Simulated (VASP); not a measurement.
# LaBeI3 (Pm-3m) in VASP: single point with r2SCAN

Aim: the single point of LaBeI3 with r2SCAN.

All numbers are computed with VASP 6.6.1; they aren't measurements. Logs are shortened: lines on timing, memory, paths and dates and some standing lists are left out, and cuts for length are marked.

## Step 1: Starting point

It takes space group Pm-3m (No. 221, cubic). The conventional cell has a = 5.254 Å, b = 5.254 Å, c = 5.254 Å, α = 90.00°, β = 90.00°, γ = 90.00°. I (site symmetry 4/mmm) has 2 Be at 2.63 Å as nearest neighbours. La (site symmetry m-3m) is surrounded by 12 I at 3.72 Å. Be (site symmetry m-3m) is surrounded by 6 I at 2.63 Å.

The cell was built by a generator and needn't be a form met in nature.

## Step 2: Single point, r2SCAN

POSCAR

```
LaBeI3
1.0
    5.2540320000      0.0000000000      0.0000000000
    0.0000000000      5.2540320000      0.0000000000
    0.0000000000      0.0000000000      5.2540320000
I La Be
3 1 1
Direct
    0.5000000000      0.5000000000      0.0000000000
    0.0000000000      0.5000000000      0.5000000000
    0.5000000000      0.0000000000      0.5000000000
    0.0000000000      0.0000000000      0.0000000000
    0.5000000000      0.5000000000      0.5000000000
```

INCAR.step1

```
PREC     = Accurate       # precision mode
ENCUT    = 520            # plane-wave cutoff, eV
ISMEAR   = -5             # smearing method
SIGMA    = 0.1            # smearing width, eV
LREAL    = F              # projectors in reciprocal space
LASPH    = T              # aspherical terms in the spheres
NELM     = 100            # most SCF steps
LMAXMIX  = 6              # l up to which the mixer works
GGA      = PE             # functional
ALGO     = Normal         # electronic algorithm
EDIFF    = 1E-4           # SCF threshold, eV
LWAVE    = T              # write WAVECAR
LCHARG   = F              # write CHGCAR
```

INCAR.step2

```
PREC     = Accurate       # precision mode
ENCUT    = 520            # plane-wave cutoff, eV
EDIFF    = 1E-6           # SCF threshold, eV
ISMEAR   = -1             # smearing method
SIGMA    = 0.1            # smearing width, eV
LREAL    = F              # projectors in reciprocal space
LASPH    = T              # aspherical terms in the spheres
NELM     = 100            # most SCF steps
ALGO     = Normal         # electronic algorithm
ISIF     = 2              # what is computed and relaxed
LWAVE    = F              # write WAVECAR
LCHARG   = F              # write CHGCAR
LMAXMIX  = 6              # l up to which the mixer works
METAGGA  = R2SCAN         # meta-GGA
LMIXTAU  = T            
LORBIT   = 11             # projections on sites
ISTART   = 1
```

KPOINTS

```
regular mesh
0
Gamma
  7 7 7
```

Potentials or basis: VASP PAW PBE potentials, release 64 (I, La, Be).

Started as:

```sh
$ cat potpaw_PBE.64/I/POTCAR potpaw_PBE.64/La/POTCAR potpaw_PBE.64/Be/POTCAR > POTCAR
$ cp INCAR.step1 INCAR
$ mpirun -np 1 vasp_std > vasp.out
$ cp INCAR.step2 INCAR
$ mpirun -np 1 vasp_std > vasp.out
```

OUTCAR:

```text
PREC = Accurate
   ENCUT = 520
   EDIFF = 1E-6
   ISMEAR = -1
   LREAL = F
   LASPH = T
   NELM = 100
   ISIF = 2
   METAGGA = R2SCAN
   LORBIT = 11
   ISTART = 1

 ion  position               nearest neighbor table
   1  0.500  0.500  0.000-   5 2.63   5 2.63
   2  0.000  0.500  0.500-   5 2.63   5 2.63
   3  0.500  0.000  0.500-   5 2.63   5 2.63
   4  0.000  0.000  0.000-
   5  0.500  0.500  0.500-   1 2.63   2 2.63   3 2.63   1 2.63   3 2.63   2 2.63

  LATTYP: Found a simple cubic cell.
 ALAT       =     5.2540320000

  Lattice vectors:

 A1 = (   5.2540320000,   0.0000000000,   0.0000000000)
 A2 = (   0.0000000000,   5.2540320000,   0.0000000000)
 A3 = (   0.0000000000,   0.0000000000,   5.2540320000)

Analysis of symmetry for initial positions (statically):
=====================================================================
 Subroutine PRICEL returns:
 Original cell was already a primitive cell.

 Routine SETGRP: Setting up the symmetry group for a
 simple cubic supercell.

 Subroutine GETGRP returns: Found 48 space group operations
 (whereof 48 operations were pure point group operations)
 out of a pool of 48 trial point group operations.

The static configuration has the point symmetry O_h .

Analysis of symmetry for dynamics (positions and initial velocities):
=====================================================================
 Subroutine PRICEL returns:
 Original cell was already a primitive cell.

 Routine SETGRP: Setting up the symmetry group for a
 simple cubic supercell.

 Subroutine GETGRP returns: Found 48 space group operations
 (whereof 48 operations were pure point group operations)
 out of a pool of 48 trial point group operations.

The dynamic configuration has the point symmetry O_h .

 Subroutine INISYM returns: Found 48 space group operations
 (whereof 48 operations are pure point group operations),
 and found     1 'primitive' translations

----------------------------------------------------------------------------------------

                                     Primitive cell

  volume of cell :     145.0368

  direct lattice vectors                    reciprocal lattice vectors
     5.254032000  0.000000000  0.000000000     0.190330017  0.000000000  0.000000000
     0.000000000  5.254032000  0.000000000     0.000000000  0.190330017  0.000000000
     0.000000000  0.000000000  5.254032000     0.000000000  0.000000000  0.190330017

  length of vectors
     5.254032000  5.254032000  5.254032000     0.190330017  0.190330017  0.190330017

  position of ions in fractional coordinates (direct lattice)
     0.500000000  0.500000000  0.000000000
     0.000000000  0.500000000  0.500000000
     0.500000000  0.000000000  0.500000000
     0.000000000  0.000000000  0.000000000
     0.500000000  0.500000000  0.500000000

  ion indices of the primitive-cell ions
   primitive index   ion index
                 1           1
                 2           2
                 3           3
                 4           4
                 5           5

----------------------------------------------------------------------------------------

 KPOINTS: regular mesh

Automatic generation of k-mesh.
 Grid dimensions read from file:
 generate k-points for:    7    7    7

 Generating k-lattice:

  Cartesian coordinates                     Fractional coordinates (reciprocal lattice)
     0.027190002  0.000000000  0.000000000     0.142857143  0.000000000  0.000000000
     0.000000000  0.027190002  0.000000000     0.000000000  0.142857143  0.000000000
     0.000000000  0.000000000  0.027190002     0.000000000  0.000000000  0.142857143

  Length of vectors
     0.027190002  0.027190002  0.027190002

  Shift w.r.t. Gamma in fractional coordinates (k-lattice)
     0.000000000  0.000000000  0.000000000

 Subroutine IBZKPT returns following result:
 ===========================================

 Found     20 irreducible k-points:

 Following reciprocal coordinates:
            Coordinates               Weight
  0.000000  0.000000  0.000000      1.000000
  0.142857  0.000000  0.000000      6.000000
  0.285714  0.000000  0.000000      6.000000
  0.428571  0.000000  0.000000      6.000000
  0.142857  0.142857  0.000000     12.000000
  0.285714  0.142857  0.000000     24.000000
[... 12 lines left out ...]
  0.428571  0.428571  0.285714     24.000000
  0.428571  0.428571  0.428571      8.000000
   k-points           NKPTS =     20   k-points in BZ     NKDIM =     20   number of bands    NBANDS=     21
   number of dos      NEDOS =    301   number of ions     NIONS =      5
   total plane-waves  NPLWV =  64000
   dimension x,y,z NGX =    40 NGY =   40 NGZ =   40
   dimension x,y,z NGXF=    80 NGYF=   80 NGZF=   80
   ions per type =               3   1   1
   NGX,Y,Z   is equivalent  to a cutoff of  12.66, 12.66, 12.66 a.u.
   NGXF,Y,Z  is equivalent  to a cutoff of  25.31, 25.31, 25.31 a.u.
 SYSTEM =  unknown system
   PREC   = accura    normal or accurate (medium, high low for compatibility)
   ISTART =      1    job   : 0-new  1-cont  2-samecut
   ICHARG =      0    charge: 1-file 2-atom 10-const
   ISPIN  =      1    spin polarized calculation?
   LNONCOLLINEAR =      F non collinear calculations
   LSORBIT =      F    spin-orbit coupling
   LASPH  =      T    aspherical Exc in radial PAW
   ENCUT  =  520.0 eV  38.22 Ry    6.18 a.u.   9.77  9.77  9.77*2*pi/ulx,y,z
   NELM   =    100;   NELMIN=  2; NELMDL=  0     # of ELM steps
   EDIFF  = 0.1E-05   stopping-criterion for ELM
   LREAL  =      F    real-space projection
   EDIFFG = 0.1E-04   stopping-criterion for IOM
   NSW    =      0    number of steps for IOM
   IBRION =     -1    ionic relax: 0-MD 1-quasi-New 2-CG
   NFREE  =      0    steps in history (QN), initial steepest desc. (CG)
   ISIF   =      2    stress and relaxation
   ISYM   =      2    0-nonsym 1-usesym 2-fastsym
   POTIM  = 0.5000    time-step for ionic-motion
   TEBEG  =    0.0;   TEEND  =   0.0 temperature during run
   PSTRESS=    0.0 pullay stress
   NELECT =      34.0000    total number of electrons
   NUPDOWN=      -1.0000    fix difference up-down
   EMIN   =  10.00;   EMAX   =-10.00  energy-range for DOS
   EFERMI =   0.00;   METHOD = LEGACY
   ISMEAR =    -1;   SIGMA  =   0.10  broadening in eV -4-tet -1-fermi 0-gaus
   EFERMI_NEDOS =   21; number of points for ismear=-14 and -15
   IALGO  =     38    algorithm
   IMIX   =      4    mixing-type and parameters
     AMIX     =   0.40;   BMIX     =  1.00
     AMIX_MAG =   1.60;   BMIX_MAG =  1.00
  volume/ion in A,a.u.               =      29.01       195.75
  Fermi-wavevector in a.u.,A,eV,Ry     =   1.009427  1.907541 13.863570  1.018944
  Thomas-Fermi vector in A             =   2.142355
   LORBIT       =     11    0 simple, 1 ext, 2 COOP (PROOUT), +10 PAW based schemes
   METAGGA = R2SCAN    functional components
   LHFCALC =     F    Hartree Fock is set to
   AEXX    =    0.0000 exact exchange contribution
   IVDW    =     0    specifies the selected vdW correction
   LEPSILON=     F    determine dielectric tensor
   LRPA    =     F    only Hartree local field effects (RPA)
 non-spin polarized calculation
  energy-cutoff  :      520.00
  volume of cell :      145.04
 maximum number of plane-waves:      3920
 NGX is ok and might be reduce to    40
   NGX = 19   NGY = 19   NGZ = 19

 number of electron      33.9999996 magnetization

 Free energy of the ion-electron system (eV)
  ---------------------------------------------------
  ext. energy  EPLUGINS =         0.00000000
  ---------------------------------------------------
  free energy    TOTEN  =      -109.91489709 eV

  energy without entropy =     -109.72576358  energy(sigma->0) =     -109.82033034

 E-fermi :   8.5333     XC(G=0):  -9.8259

 val. band max:        8.5080231214   @ k =   0.4286   0.1429   0.1429
 cond. band min:       8.5332679151   @ k =   0.4286   0.1429   0.0000
 fundamental gap:      0.0252447937
 Fermi energy:         8.5332672329

 k-point     1 :       0.0000    0.0000    0.0000
  band No.  band energies     occupation
      1     -27.4766      2.00000
      2     -10.7424      2.00000
      3     -10.7424      2.00000
      4     -10.7424      2.00000
      5      -8.1468      2.00000
      6      -6.3219      2.00000
[... 13 lines left out ...]
     20       8.3289      1.77060
     21       8.3289      1.77060

 k-point     2 :       0.1429    0.0000    0.0000
  band No.  band energies     occupation
      1     -27.4765      2.00000
      2     -10.7595      2.00000
      3     -10.7412      2.00000
      4     -10.7412      2.00000
      5      -8.0681      2.00000
      6      -6.4186      2.00000
[... 13 lines left out ...]
     20       8.3723      1.66661
     21       8.6036      0.66195

 k-point     3 :       0.2857    0.0000    0.0000
  band No.  band energies     occupation
      1     -27.4761      2.00000
      2     -10.7967      2.00000
      3     -10.7385      2.00000
      4     -10.7385      2.00000
      5      -7.8533      2.00000
      6      -6.6738      2.00000
[... 13 lines left out ...]
     20       8.8120      0.11601
     21       8.9782      0.02311
[... 361 lines left out ...]
 k-point    19 :       0.4286    0.4286    0.2857
  band No.  band energies     occupation
      1     -27.4745      2.00000
      2     -10.7796      2.00000
      3     -10.7767      2.00000
      4     -10.7548      2.00000
      5      -7.1123      2.00000
      6      -6.9223      2.00000
[... 13 lines left out ...]
     20       9.0222      0.01494
     21       9.0643      0.00983

 k-point    20 :       0.4286    0.4286    0.4286
  band No.  band energies     occupation
      1     -27.4743      2.00000
      2     -10.7709      2.00000
      3     -10.7677      2.00000
      4     -10.7677      2.00000
      5      -7.0298      2.00000
      6      -6.9366      2.00000
[... 13 lines left out ...]
     20       9.0139      0.01622
     21       9.0495      0.01140

------------------------ aborting loop because EDIFF is reached ----------------------------------------

  FORCE on cell =-STRESS in cart. coord.  units (eV):
  Direction    XX          YY          ZZ          XY          YZ          ZX
  --------------------------------------------------------------------------------------
  -------------------------------------------------------------------------------------
  Total        1.4627888      1.4627888      1.4627888     -0.0000000     -0.0000000     -0.0000000
  in kB       16.1589841     16.1589841     16.1589841     -0.0000000     -0.0000000     -0.0000000
  external PRESSURE =      16.1589841 kB  Pullay stress =       0.0000000 kB

 VOLUME and BASIS-vectors are now :
 -----------------------------------------------------------------------------
  energy-cutoff  :      520.00
  volume of cell :      145.04
      direct lattice vectors                 reciprocal lattice vectors
     5.254032000  0.000000000  0.000000000     0.190330017  0.000000000  0.000000000
     0.000000000  5.254032000  0.000000000     0.000000000  0.190330017  0.000000000
     0.000000000  0.000000000  5.254032000     0.000000000  0.000000000  0.190330017

 POSITION                                       TOTAL-FORCE (eV/Angst)
 -----------------------------------------------------------------------------------
      2.62702      2.62702      0.00000         0.000000      0.000000      0.000000
      0.00000      2.62702      2.62702         0.000000      0.000000      0.000000
      2.62702      0.00000      2.62702         0.000000      0.000000      0.000000
      0.00000      0.00000      0.00000         0.000000      0.000000      0.000000
      2.62702      2.62702      2.62702         0.000000      0.000000      0.000000
 -----------------------------------------------------------------------------------
    total drift:                                0.000000     -0.000000     -0.000000

  FREE ENERGIE OF THE ION-ELECTRON SYSTEM (eV)
  ---------------------------------------------------
  free  energy   TOTEN  =      -109.9148970904 eV

  energy  without entropy=     -109.7257635800  energy(sigma->0) =     -109.82033034

 total charge

# of ion       s       p       d       f       tot
--------------------------------------------------
    1        1.512   2.817   0.055   0.000   4.384
    2        1.512   2.817   0.055   0.000   4.384
    3        1.512   2.817   0.055   0.000   4.384
    4        1.968   5.633   0.587   0.197   8.385
    5        0.430   0.408   0.000   0.000   0.837
--------------------------------------------------
tot          6.933  14.491   0.753   0.197  22.375
```

Run time: 6.4 min. Hardware: 1 thread of Intel Xeon Platinum 8488C (Sapphire Rapids), shared host; peak memory 0.31 GiB.

Results:

| Item | Value |
| --- | --- |
| Free energy | -109.9149 eV |
| Pressure | 1.6 GPa |
| Valence electrons inside the program's atomic spheres | I 4.38; La 8.38; Be 0.84 |

Levels at points of the mesh, in eV from the Fermi level:
```
           k point  band 15  band 16  band 17  band 18  band 19  band 20
(0.00, 0.00, 0.00)    -3.59    -3.59    -2.41    -0.74    -0.74    -0.20
```

Caveat: the bands computed are all filled at some k points, so no gap is given; the PAW data sets were made with another functional, which shifts forces and pressure a little.

A closer look at the VASP input:

There is a warning in the output of the VASP run above:

```
Your highest band is occupied at some k-points! Unless you are
performing a calculation for an insulator or semiconductor, without
unoccupied bands, you have included TOO FEW BANDS!! Please increase
the parameter NBANDS in file INCAR to ensure that the highest band
is unoccupied at all k-points. It is always recommended to include
a few unoccupied bands to accelerate the convergence of
molecular-dynamics runs (even for insulators or semiconductors),
since the presence of unoccupied bands improves wavefunction
prediction and helps to suppress 'band-crossings'.
```

With 21 bands the highest one wasn't always empty. A run without an empty band can't tell whether further states should be occupied, and if they should, its results are off.

The run was repeated with this line in the INCAR, all else as before:

```
NBANDS = 30
```

The warning no longer appears.

|  | first run | second run |
| --- | --- | --- |
| energy per atom, σ → 0 (eV) | -21.9641 | -21.9639 |
| pressure (GPa) | 1.62 | 1.69 |

Here the values hardly move, which could only be known by checking.

Both runs used VASP 6.6.1, the later one in a build with local bug fixes. The second took 223 s on one core of an Intel Xeon Platinum 8259CL, on a shared host.
